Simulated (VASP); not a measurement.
Input of a VASP 6.6.1 run:

INCAR

```
  ALGO = Normal
  EDIFF = 1E-8
  ENCUT = 520
  ISIF = 2
  ISMEAR = 0
  LASPH = T
  LCALCEPS = T
  LCHARG = F
  LMIXTAU = T
  LREAL = F
  LWAVE = F
  METAGGA = R2SCAN
  NELM = 60
  PREC = Accurate
  SIGMA = 0.01
```

KPOINTS

```
k-points
0
Gamma
  6 6 6
```

POSCAR

```
PbS
1.0
    0.0000000000      2.9872321667      2.9872321667
    2.9872321667      0.0000000000      2.9872321667
    2.9872321667      2.9872321667      0.0000000000
Pb S
1 1
Direct
    0.0000000000      0.0000000000      0.0000000000
    0.5000000000      0.5000000000      0.5000000000
```

Potentials or basis: VASP PAW PBE potentials, release 64 (Pb_d, S).

The run is started by

```sh
$ cat potpaw_PBE.64/Pb_d/POTCAR potpaw_PBE.64/S/POTCAR > POTCAR
$ mpirun -np 1 vasp_std > vasp.out
```

Task: Estimate the electronic dielectric tensor (diagonal).

Result: 13.85.

Task: Predict the Born charges (mean of the diagonal).

Result: Pb +4.34; S -4.34 e.

Task: Estimate the band gap on the k mesh.

Result: 0.70 eV.

Electronic dielectric tensor:
```
13.85  0.00  0.00
 0.00 13.85  0.00
 0.00  0.00 13.85
```

Caveat: spin-orbit coupling is left out, which moves the levels of the heavy elements. A k mesh can miss the band edges.

Timing: the VASP run behind this (2 atoms in its input) took 40 min (wall time) on one MPI rank of Intel Xeon Platinum 8488C (Sapphire Rapids). The host was shared, so the time is rough.

A second look at the settings:

The output of the VASP run above holds a warning:

```
One or more components of EFIELD_PEAD are too large for comfort. In
all probability, you are too near to the onset of Zener tunneling.
Possible SOLUTIONS:
) Choose a smaller electric field.
) Use a less dense grid of k-points.
```

The finite field is too strong for this gap and k mesh. Near the onset of Zener tunnelling the polarised state is no longer stable, and the response needn't be linear. A weaker field also needs a tight EDIFF, as the signal shrinks with it.

So the calculation was run again with this line in the INCAR, all else as before:

```
EFIELD_PEAD = 0.002 0.002 0.002
```

The warning no longer appears.

|  | first run | second run |
| --- | --- | --- |
| electronic dielectric constant, mean of the diagonal | 13.85 | 13.69 |
| largest Born charge in size, mean of the diagonal (e) | 4.34 | 4.40 |

With the change the largest Born charge rises by 0.06 e and the dielectric constant falls by 0.16 (1.2 %). The weaker field's signal is nearer the noise of the electronic convergence, so the difference is a guide to the uncertainty rather than a correction.

Both runs used VASP 6.6.1, the later one in a build with local bug fixes that don't change this comparison. The second took 14 min on one core of an Intel Xeon 6975P-C, on a shared host.
